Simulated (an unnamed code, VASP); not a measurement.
# Cross-check of NiS2 between VASP and the unnamed code, part 2 of 2

Wanted: the spread between two codes on one cell, functional and k mesh. The cell is taken from a series of runs on this material, whose earlier steps may have relaxed, scaled, displaced or heated it; both programs get it as it stands. Other levels of theory on this material are compared in a session of their own.

VASP 6.6.1 and the unnamed code.

So far: The starting structure; the unnamed code: zone-centre phonons, LDA.

## (3) VASP: zone-centre phonons, LDA

Level of this step: LDA, no spin polarisation; plane waves and PAW (Ni, S) (VASP).

The same cell, functional (in two slightly different forms), mesh and smearing now go to VASP, with its own data sets.

Lines of VASP's logs that name or quote its potential files are left out.

INCAR

```
SYSTEM = NiS2
PREC = Accurate
ENCUT = 600
EDIFF = 1E-08
NELM = 120
ISMEAR = 1
SIGMA = 0.15
LREAL = .FALSE.
ALGO = Normal
GGA = PW92
NBANDS = 17
LASPH = .TRUE.
LORBIT = 11
LWAVE = .FALSE.
LCHARG = .FALSE.
ISIF = 2
LDIPOL = .TRUE.
IDIPOL = 3
DIPOL = 0.5 0.5 0.333
LVHAR = .TRUE.
IBRION = 8
GGA_COMPAT = .FALSE.
NELMDL = -8
KPAR = 2
```

POSCAR

```
NiS2
1.0
    3.4050762795      0.0000000000      0.0000000000
   -1.7025381397      2.9488825598      0.0000000000
    0.0000000000      0.0000000000     30.0000000000
Ni S
1 2
Direct
    0.3333333333      0.6666666667      0.3333333333
    0.6666666666      0.3333333334      0.3689680748
    0.6666666666      0.3333333334      0.2976985918
```

KPOINTS

```
Automatic mesh
0
Gamma
18 18 1
0 0 0
```

Potentials, in the order of the species: Ni and S (LDA family, release 64).

Launch:

```console
> mpirun -np 2 vasp_std
```

Numbers of over 12 decimals in the logs are rounded to 6 here.

The program printed:

```text
[banner, memory and clock lines left out]
running    2 mpi-ranks, on    1 nodes
 distrk:  each k-point on    1 cores,    2 groups
 distr:  one band on    1 cores,    1 groups

 POSCAR found type information on POSCAR NiS
 POSCAR found :  2 types and       3 ions
|                                                                             |
|               ----> ADVICE to this user running VASP <----                  |
|                                                                             |
|     You enforced a specific xc type in the INCAR file but a different       |
|     [... a line on the potential file left out ...]
|     I HOPE YOU KNOW WHAT YOU ARE DOING!                                     |
|                                                                             |

 LDA part: xc-table for (Slater(with rela. corr.)+PW92), standard interpolation
 POSCAR, INCAR and KPOINTS ok, starting setup
 FFT: planning ... GRIDC
 FFT: planning ... GRID_SOFT
 FFT: planning ... GRID
 WAVECAR not read
 entering main loop
       N       E                     dE             d eps       ncg     rms          rms(c)
DAV:   1     0.167642186424E+03    0.16764E+03   -0.77922E+03  1258   0.104E+03
DAV:   2     0.700304878121E+01   -0.16064E+03   -0.15316E+03  1664   0.221E+02
DAV:   3    -0.167814499357E+02   -0.23784E+02   -0.23299E+02  1673   0.921E+01
DAV:   4    -0.175770276370E+02   -0.79558E+00   -0.79029E+00  1755   0.204E+01
DAV:   5    -0.175971366669E+02   -0.20109E-01   -0.20075E-01  1862   0.296E+00
DAV:   6    -0.175979016358E+02   -0.76497E-03   -0.76321E-03  1975   0.479E-01
DAV:   7    -0.175979197151E+02   -0.18079E-04   -0.18068E-04  1953   0.647E-02
DAV:   8    -0.175979204899E+02   -0.77475E-06   -0.77483E-06  1987   0.105E-02    0.188E+01
DAV:   9    -0.214217756121E+02   -0.38239E+01   -0.56090E+01  1331   0.121E+02    0.247E+01
DAV:  10    -0.166127257869E+02    0.48090E+01   -0.75482E+00  1519   0.843E+01    0.997E+00
DAV:  11    -0.171950490913E+02   -0.58232E+00   -0.12157E+01  1871   0.632E+01    0.104E+01
DAV:  12    -0.162430296994E+02    0.95202E+00   -0.79467E+00  1448   0.371E+01    0.176E+00
DAV:  13    -0.162325292735E+02    0.10500E-01   -0.19066E-01  1665   0.410E+00    0.111E+00
DAV:  14    -0.162242843685E+02    0.82449E-02   -0.11639E-02  2019   0.152E+00    0.708E-01
[...]
DAV:  29    -0.162198373821E+02   -0.19041E-05   -0.11109E-07  1647   0.118E-03    0.815E-04
DAV:  30    -0.162198376498E+02   -0.26763E-06   -0.68758E-09  1519   0.104E-03    0.465E-04
DAV:  31    -0.162198379362E+02   -0.28647E-06   -0.90799E-09  1286   0.859E-04    0.135E-04
DAV:  32    -0.162198380942E+02   -0.15798E-06   -0.28369E-09  1306   0.450E-04    0.111E-04
DAV:  33    -0.162198381405E+02   -0.46293E-07    0.61554E-10  1347   0.134E-04    0.801E-05
DAV:  34    -0.162198381640E+02   -0.23482E-07    0.85920E-10  1261   0.165E-04    0.309E-05
DAV:  35    -0.162198381786E+02   -0.14609E-07    0.95475E-10  1223   0.824E-05    0.283E-05
DAV:  36    -0.162198381808E+02   -0.21992E-08    0.11618E-09  1242   0.309E-05
   1 F= -.16219838E+02 E0= -.16219926E+02  d E =0.264523E-03
 Linear response reoptimize wavefunctions to high precision
DAV:   1    -0.162198381836E+02   -0.28131E-08    0.11481E-09  1104   0.456E-05
DAV:   2    -0.162198381836E+02    0.12733E-10    0.11732E-09  1374   0.122E-05
DAV:   3    -0.162198381836E+02   -0.10914E-10    0.11740E-09  1220   0.541E-06
 Linear response DOF=           4
 Linear response progress:
  Degree of freedom:   1/  4
       N       E                     dE             d eps       ncg     rms          rms(c)
RMM:   1    -0.199752698011E+00   -0.19975E+00   -0.15779E-01  9348   0.310E+00
RMM:   2    -0.189696288683E+00    0.10056E-01   -0.86615E-03  8013   0.930E-01    0.243E-01
RMM:   3    -0.189796530539E+00   -0.10024E-03   -0.83930E-04  8698   0.198E-01    0.140E-01
RMM:   4    -0.190190137846E+00   -0.39361E-03   -0.22870E-04  9082   0.104E-01    0.171E-02
RMM:   5    -0.190242345981E+00   -0.52208E-04   -0.84156E-06  9615   0.234E-02    0.706E-03
RMM:   6    -0.190235370129E+00    0.69759E-05   -0.41481E-06  8633   0.109E-02    0.461E-03
RMM:   7    -0.190233767122E+00    0.16030E-05   -0.27068E-06  8152   0.871E-03    0.120E-03
RMM:   8    -0.190229322874E+00    0.44442E-05   -0.57879E-08  9788   0.234E-03    0.477E-04
RMM:   9    -0.190227998414E+00    0.13245E-05    0.58386E-08  9751   0.929E-04    0.143E-04
RMM:  10    -0.190227324112E+00    0.67430E-06    0.39999E-08 10142   0.325E-04    0.610E-05
RMM:  11    -0.190227202302E+00    0.12181E-06   -0.10722E-08 10174   0.106E-04    0.133E-05
RMM:  12    -0.190227160274E+00    0.42028E-07   -0.41839E-09 10477   0.416E-05    0.674E-06
RMM:  13    -0.190227180488E+00   -0.20214E-07    0.15043E-08  9575   0.283E-05    0.168E-06
RMM:  14    -0.190227182954E+00   -0.24658E-08   -0.59015E-09 10551   0.198E-05    0.656E-07
 first order change of Fermi-energy  -0.78358E-03
 force on displaced ion       1 direction 1 :  -7.644   0.003   0.000
 Linear response progress:
  Degree of freedom:   2/  4
       N       E                     dE             d eps       ncg     rms          rms(c)
RMM:   1    -0.220294295839E+00   -0.22029E+00   -0.14587E-01  2938   0.306E+00
RMM:   2    -0.205173742643E+00    0.15121E-01   -0.17125E-02  2171   0.109E+00    0.500E-01
RMM:   3    -0.198649756485E+00    0.65240E-02   -0.30175E-02  2264   0.803E-01    0.399E-01
[... 13 lines left out ...]
RMM:  17    -0.192986035659E+00    0.59821E-06    0.13135E-07  2431   0.332E-04    0.166E-04
RMM:  18    -0.192984764156E+00    0.12715E-05    0.35952E-07  2462   0.353E-04    0.134E-04
RMM:  19    -0.192984568179E+00    0.19598E-06    0.23094E-07  2395   0.117E-04    0.969E-05
RMM:  20    -0.192984374751E+00    0.19343E-06    0.12004E-07  2399   0.930E-05    0.263E-05
RMM:  21    -0.192984311034E+00    0.63717E-07    0.60056E-08  2407   0.734E-05    0.206E-05
RMM:  22    -0.192984296633E+00    0.14401E-07    0.32284E-08  2368   0.346E-05    0.131E-05
RMM:  23    -0.192984302030E+00   -0.53974E-08    0.14981E-08  2376   0.256E-05    0.425E-06
 first order change of Fermi-energy   0.31968E+00
 force on displaced ion       1 direction 3 :  -0.000  -0.000   9.725
 Linear response progress:
  Degree of freedom:   3/  4
       N       E                     dE             d eps       ncg     rms          rms(c)
RMM:   1    -0.101632162377E+00   -0.10163E+00    0.14261E-03 14250   0.230E+00
RMM:   2    -0.953642741753E-01    0.62679E-02   -0.67897E-03  8801   0.778E-01    0.135E-01
RMM:   3    -0.955815208591E-01   -0.21725E-03   -0.11339E-03  8937   0.214E-01    0.690E-02
RMM:   4    -0.957090388404E-01   -0.12752E-03   -0.48933E-05  9474   0.587E-02    0.280E-02
RMM:   5    -0.957944690897E-01   -0.85430E-04   -0.87424E-06  9294   0.222E-02    0.609E-03
RMM:   6    -0.957741783152E-01    0.20291E-04   -0.17237E-07  9354   0.103E-02    0.340E-03
RMM:   7    -0.957745959366E-01   -0.41762E-06    0.52153E-08  8524   0.704E-03    0.175E-03
RMM:   8    -0.957788029248E-01   -0.42070E-05   -0.85080E-07  9173   0.257E-03    0.820E-04
RMM:   9    -0.957805661715E-01   -0.17632E-05   -0.39388E-07 10364   0.823E-04    0.250E-04
RMM:  10    -0.957805282003E-01    0.37971E-07   -0.72236E-08 10324   0.273E-04    0.884E-05
RMM:  11    -0.957799735021E-01    0.55470E-06    0.66298E-08  9813   0.161E-04    0.374E-05
RMM:  12    -0.957798755504E-01    0.97952E-07    0.23206E-08 10474   0.839E-05    0.136E-05
RMM:  13    -0.957799368911E-01   -0.61341E-07    0.24732E-08 10618   0.408E-05    0.479E-06
RMM:  14    -0.957799762815E-01   -0.39390E-07    0.20836E-08 10633   0.303E-05    0.170E-06
RMM:  15    -0.957799692691E-01    0.70125E-08    0.30802E-08 10533   0.256E-05    0.676E-07
 first order change of Fermi-energy   0.54548E-03
 force on displaced ion       2 direction 1 :  -4.466   0.000  -0.003
 Linear response progress:
  Degree of freedom:   4/  4
       N       E                     dE             d eps       ncg     rms          rms(c)
RMM:   1    -0.140387798232E+00   -0.14039E+00    0.68120E-02  3281   0.237E+00
RMM:   2    -0.139320898438E+00    0.10669E-02   -0.97318E-03  2182   0.755E-01    0.478E-01
RMM:   3    -0.139064614334E+00    0.25628E-03   -0.12429E-02  2135   0.941E-01    0.444E-01
RMM:   4    -0.136892660412E+00    0.21720E-02   -0.90474E-03  1907   0.962E-01    0.355E-01
RMM:   5    -0.136206060415E+00    0.68660E-03   -0.17548E-03  1786   0.474E-01    0.128E-01
RMM:   6    -0.136397050219E+00   -0.19099E-03   -0.50782E-04  2186   0.124E-01    0.400E-02
RMM:   7    -0.136463218262E+00   -0.66168E-04   -0.52655E-05  2223   0.432E-02    0.124E-02
RMM:   8    -0.136547546863E+00   -0.84329E-04   -0.78612E-06  2259   0.169E-02    0.652E-03
RMM:   9    -0.136560033766E+00   -0.12487E-04   -0.13165E-06  2249   0.631E-03    0.320E-03
RMM:  10    -0.136663511138E+00   -0.10348E-03   -0.52302E-06  2248   0.724E-03    0.174E-03
RMM:  11    -0.136685166671E+00   -0.21656E-04   -0.71574E-07  2319   0.294E-03    0.956E-04
RMM:  12    -0.136711989198E+00   -0.26823E-04   -0.12750E-06  2393   0.248E-03    0.747E-04
RMM:  13    -0.136716702057E+00   -0.47129E-05   -0.82226E-07  2323   0.121E-03    0.333E-04
RMM:  14    -0.136720739928E+00   -0.40379E-05   -0.34294E-07  2376   0.101E-03    0.115E-04
[...]
RMM:  21    -0.136714642807E+00    0.14708E-06    0.27119E-08  2412   0.389E-05    0.532E-06
RMM:  22    -0.136714614849E+00    0.27959E-07    0.22255E-08  2421   0.340E-05    0.241E-06
RMM:  23    -0.136714635765E+00   -0.20917E-07    0.38268E-08  2366   0.304E-05    0.286E-06
RMM:  24    -0.136714710562E+00   -0.74797E-07    0.37162E-08  2311   0.285E-05    0.781E-07
RMM:  25    -0.136714762073E+00   -0.51510E-07    0.39189E-08  2279   0.272E-05    0.103E-06
RMM:  26    -0.136714784517E+00   -0.22444E-07    0.42121E-08  2084   0.259E-05    0.220E-07
RMM:  27    -0.136714796365E+00   -0.11848E-07    0.46324E-08  1980   0.256E-05    0.201E-07
RMM:  28    -0.136714800795E+00   -0.44292E-08    0.44684E-08  1942   0.254E-05    0.108E-07
 first order change of Fermi-energy  -0.27324E+01
 force on displaced ion       2 direction 3 :  -0.000   0.000 -13.250
 Linear response finished
```

From OUTCAR (step 3):

```text
ion  position               nearest neighbor table
   1  0.333  0.667  0.333-   3 2.24   2 2.24   3 2.24   2 2.24   3 2.24   2 2.24
   2  0.667  0.333  0.369-   3 2.14   1 2.24   1 2.24   1 2.24
   3  0.667  0.333  0.298-   2 2.14   1 2.24   1 2.24   1 2.24

  LATTYP: Found a hexagonal cell.
 ALAT       =     3.4050762795
 C/A-ratio  =     8.8103753154

 Subroutine GETGRP returns: Found 12 space group operations
 (whereof  6 operations were pure point group operations)

The static configuration has the point symmetry C_3v.
 The point group associated with its full space group is D_3h.

 Found     37 irreducible k-points:

   k-points           NKPTS =     37   k-points in BZ     NKDIM =     37   number of bands    NBANDS=     17

   dimension x,y,z NGX =    28 NGY =   28 NGZ =  240
   dimension x,y,z NGXF=    56 NGYF=   56 NGZF=  480

   ENCUT  =  600.0 eV  44.10 Ry    6.64 a.u.   6.80  6.80 59.92*2*pi/ulx,y,z

   NELECT =      22.0000    total number of electrons

 k-points in reciprocal lattice and weights: Automatic mesh
   0.00000000  0.00000000  0.00000000       0.003
   0.05555556 -0.00000000  0.00000000       0.019
   0.11111111 -0.00000000  0.00000000       0.019
   0.16666667 -0.00000000  0.00000000       0.019
   0.22222222  0.00000000  0.00000000       0.019
   0.27777778  0.00000000  0.00000000       0.019
   0.33333333  0.00000000  0.00000000       0.019
   0.38888889  0.00000000  0.00000000       0.019
   0.44444444  0.00000000  0.00000000       0.019
[...]
0.33333333  0.27777778  0.00000000       0.037
   0.33333333  0.33333333  0.00000000       0.006

 dipolmoment           0.000000      0.000000      0.000000 electrons x Angstroem

 average (electrostatic) potential at core
       1 -94.2764       2 -96.0668       3 -96.0668

  Total       -0.0074973     -0.0074973     -0.3139045     -0.0000000      0.0000000     -0.0000000
  in kB       -0.0398760     -0.0398760     -1.6695621     -0.0000000      0.0000000     -0.0000000
  external PRESSURE =      -0.5831047 kB  Pullay stress =       0.0000000 kB

  energy-cutoff  :      600.00
  volume of cell :      301.24
      direct lattice vectors                 reciprocal lattice vectors
     3.405076279  0.000000000  0.000000000     0.293679177  0.169555752  0.000000000
    -1.702538140  2.948882560  0.000000000     0.000000000  0.339111504  0.000000000
     0.000000000  0.000000000 30.000000000     0.000000000  0.000000000  0.033333333

 POSITION                                       TOTAL-FORCE (eV/Angst)
 -----------------------------------------------------------------------------------
     -0.00000      1.96592     10.00000         0.000000     -0.000000      0.000000
      1.70254      0.98296     11.06904        -0.000000      0.000000     -0.141189
      1.70254      0.98296      8.93096        -0.000000      0.000000      0.141189
 -----------------------------------------------------------------------------------
    total drift:                                0.000000     -0.000000      0.000002

 Eigenvectors and eigenvalues of the dynamical matrix
 ----------------------------------------------------

   1 f  =   11.260898 THz    70.754311 2PiTHz  375.623135 cm-1    46.571312 meV
             X         Y         Z           dx          dy          dz
     -0.000000  1.965922 10.000000    -0.000000    0.000000    0.000000
      1.702538  0.982961 11.069042    -0.000000    0.000000   -0.707107
      1.702538  0.982961  8.930958     0.000000   -0.000000    0.707107

   2 f  =    8.860113 THz    55.669731 2PiTHz  295.541555 cm-1    36.642466 meV
             X         Y         Z           dx          dy          dz
     -0.000000  1.965922 10.000000    -0.000000    0.000000    0.165083
      1.702538  0.982961 11.069042     0.000000   -0.000000   -0.697405
      1.702538  0.982961  8.930958     0.000000   -0.000000   -0.697405

   3 f  =    7.814578 THz    49.100441 2PiTHz  260.666260 cm-1    32.318483 meV
             X         Y         Z           dx          dy          dz
     -0.000000  1.965922 10.000000    -0.688117   -0.218480    0.000000
      1.702538  0.982961 11.069042     0.466325    0.148060   -0.000000
      1.702538  0.982961  8.930958     0.466325    0.148060   -0.000000

   4 f  =    7.814578 THz    49.100441 2PiTHz  260.666260 cm-1    32.318483 meV
             X         Y         Z           dx          dy          dz
     -0.000000  1.965922 10.000000    -0.218480    0.688117   -0.000000
      1.702538  0.982961 11.069042     0.148060   -0.466325    0.000000
      1.702538  0.982961  8.930958     0.148060   -0.466325    0.000000

   5 f  =    6.232642 THz    39.160844 2PiTHz  207.898558 cm-1    25.776124 meV
             X         Y         Z           dx          dy          dz
     -0.000000  1.965922 10.000000     0.000000    0.000000   -0.000000
      1.702538  0.982961 11.069042     0.673952    0.213983    0.000000
      1.702538  0.982961  8.930958    -0.673952   -0.213983    0.000000

   6 f  =    6.232642 THz    39.160844 2PiTHz  207.898558 cm-1    25.776124 meV
             X         Y         Z           dx          dy          dz
     -0.000000  1.965922 10.000000    -0.000000    0.000000   -0.000000
      1.702538  0.982961 11.069042     0.213983   -0.673952   -0.000000
      1.702538  0.982961  8.930958    -0.213983    0.673952   -0.000000

   7 f/i=    0.007160 THz     0.044988 2PiTHz    0.238835 cm-1     0.029612 meV
             X         Y         Z           dx          dy          dz
     -0.000000  1.965922 10.000000    -0.689947   -0.052297   -0.000000
      1.702538  0.982961 11.069042    -0.509049   -0.038585    0.000000
      1.702538  0.982961  8.930958    -0.509049   -0.038585   -0.000000

   8 f/i=    0.007160 THz     0.044988 2PiTHz    0.238835 cm-1     0.029612 meV
             X         Y         Z           dx          dy          dz
     -0.000000  1.965922 10.000000     0.052297   -0.689947    0.000000
      1.702538  0.982961 11.069042     0.038585   -0.509049    0.000000
      1.702538  0.982961  8.930958     0.038585   -0.509049    0.000000

   9 f/i=    6.620429 THz    41.597381 2PiTHz  220.833734 cm-1    27.379881 meV
             X         Y         Z           dx          dy          dz
     -0.000000  1.965922 10.000000    -0.000000    0.000000    0.986280
      1.702538  0.982961 11.069042    -0.000000    0.000000    0.116731
      1.702538  0.982961  8.930958    -0.000000    0.000000    0.116731

 ELASTIC MODULI CONTR FROM IONIC RELAXATION (kBar)
 Direction    XX          YY          ZZ          XY          YZ          ZX
 --------------------------------------------------------------------------------
 XX        -222.3165   -129.8630   -215.3200     -0.0000      0.0000     -0.0000
 YY        -129.8630   -222.3165   -215.3200     -0.0000     -0.0000     -0.0000
 ZZ        -215.3200   -215.3200   -263.2903     -0.0000     -0.0000     -0.0000
 XY          -0.0000     -0.0000     -0.0000    -46.2268     -0.0000     -0.0000
 YZ           0.0000     -0.0000     -0.0000     -0.0000    -68.5518     -0.0000
 ZX          -0.0000     -0.0000     -0.0000     -0.0000     -0.0000    -50.4271
 --------------------------------------------------------------------------------

 vacuum level on the upper side and lower side of the slab         1.808         1.808
```

Energies printed during the response cycles are not total energies of the cell.

## (4) Differences

Known differences besides the potentials themselves: the unnamed code cuts the interaction across the vacuum, VASP repeats the sheet with a dipole correction (LDIPOL); the data sets hold 30 valence electrons in the unnamed code (on its default PAW (the set named soft_2) files) and 22 in VASP; the cutoff is 420 eV in the unnamed code and 600 eV in VASP; VASP's log shows a relativistic correction to its local exchange, the unnamed code's none. Total energies have different zeros and are not compared.

Compared:

```
                              quantity  unnamed   VASP  difference
frequency 1 of the sorted lists (cm⁻¹)     0.0  -220.8      +220.8
```

That frequency is where the two lists differ most. Here are all the zone-centre modes by rising frequency (cm⁻¹; imaginary ones negative). Three are rigid translations and should lie at zero:

```
program                                                         modes
 unnamed      0.0, 0.0, 0.0, 178.5, 204.9, 204.9, 261.3, 261.3, 390.6
   VASP  -220.8, -0.2, -0.2, 207.9, 207.9, 260.7, 260.7, 295.5, 375.6
```

Not compared: the zone-centre modes one by one (VASP has an acoustic mode far from zero). Where the cell holds vacuum, a pressure given here is an average over it and none of the material.

## (5) Outcome

* difference in frequency 1 of the sorted lists (zone-centre phonons, LDA): 221 cm⁻¹

In words: The difference in frequency 1 of the sorted lists is 221 cm⁻¹ (zone-centre phonons, LDA). The data sets hold unlike numbers of valence electrons (30 in the unnamed code and 22 in VASP), so part of the differences may come from the potentials. What causes the difference of the zone-centre phonons, LDA pair stays open here. 6 further pairs of this series are not shown here. How closely two codes agree says nothing of how well the functional describes the real material.

## Going back: the dipole correction in a response run

The input of VASP's phonon run in step 3 combines linear response (IBRION = 8) with the dipole correction (LDIPOL). VASP doesn't warn of that, but in this version the combination can spoil the modes that move atoms along the normal. The modes show it: a free slab can be moved in any direction at no cost, so three of them must be zero, yet only two lie within 10 cm⁻¹ of zero.

The rerun leaves the dipole correction out. Changes to INCAR:

```diff
-LDIPOL = .TRUE.
-IDIPOL = 3
-DIPOL = 0.5 0.5 0.333
-LVHAR = .TRUE.
-KPAR = 2
+KPAR = 8
```

KPAR shares the k points among the ranks. Before and after:

| run | LDIPOL |
| --- | --- |
| first run | on |
| rerun | off |
| finite displacements | on |

The modes in cm⁻¹, with imaginary ones negative and each column sorted, so that a row need not be the same vibration throughout:

| no. | first run | rerun | finite displacements | unnamed code, unchanged |
| --- | --- | --- | --- | --- |
| 1 | -220.8 | -1.3 | -0.1 | 0.0 |
| 2 | -0.2 | -0.2 | -0.1 | 0.0 |
| 3 | -0.2 | -0.2 | -0.1 | 0.0 |
| 4 | 207.9 | 180.2 | 180.7 | 178.5 |
| 5 | 207.9 | 207.9 | 207.6 | 204.9 |
| 6 | 260.7 | 207.9 | 207.6 | 204.9 |
| 7 | 260.7 | 260.7 | 261.0 | 261.3 |
| 8 | 295.5 | 260.7 | 261.0 | 261.3 |
| 9 | 375.6 | 374.8 | 375.2 | 390.6 |

Finite displacements (IBRION = 6) are an independent check, and do work with the dipole correction. Row by row, the rerun and that check differ by at most 1.3 cm⁻¹. The first run was on 2 MPI ranks of AMD EPYC 9R45 (Zen 5), shared host. The new runs used another build of VASP 6.6.1, on 8 MPI ranks of AMD EPYC (Zen 4) in a virtual machine, shared host.

Row by row, the first run and the rerun differ most at no. 1 (-220.8 against -1.3 cm⁻¹), no. 6 (260.7 against 207.9 cm⁻¹) and no. 8 (295.5 against 260.7 cm⁻¹). Row by row, the rerun and the unnamed code differ most at no. 9 (374.8 against 390.6 cm⁻¹). The new values replace the first ones. The other numbers above are still those of the first settings.

[Lines on the potential files, build, host, timing and source positions are cut from VASP's logs without a mark.]

[Logs are printed without paths, hosts, clocks, repeated set-up lines and the standing remarks that a program may print on its own settings, such as how far it seeks lower states.]

[Hosts, paths, dates, database ids (printed as entryN), source tags and the programs' standing remarks are cut or masked in the printed files.]

[VASP runs that did not converge can be left out without a line of their own.]
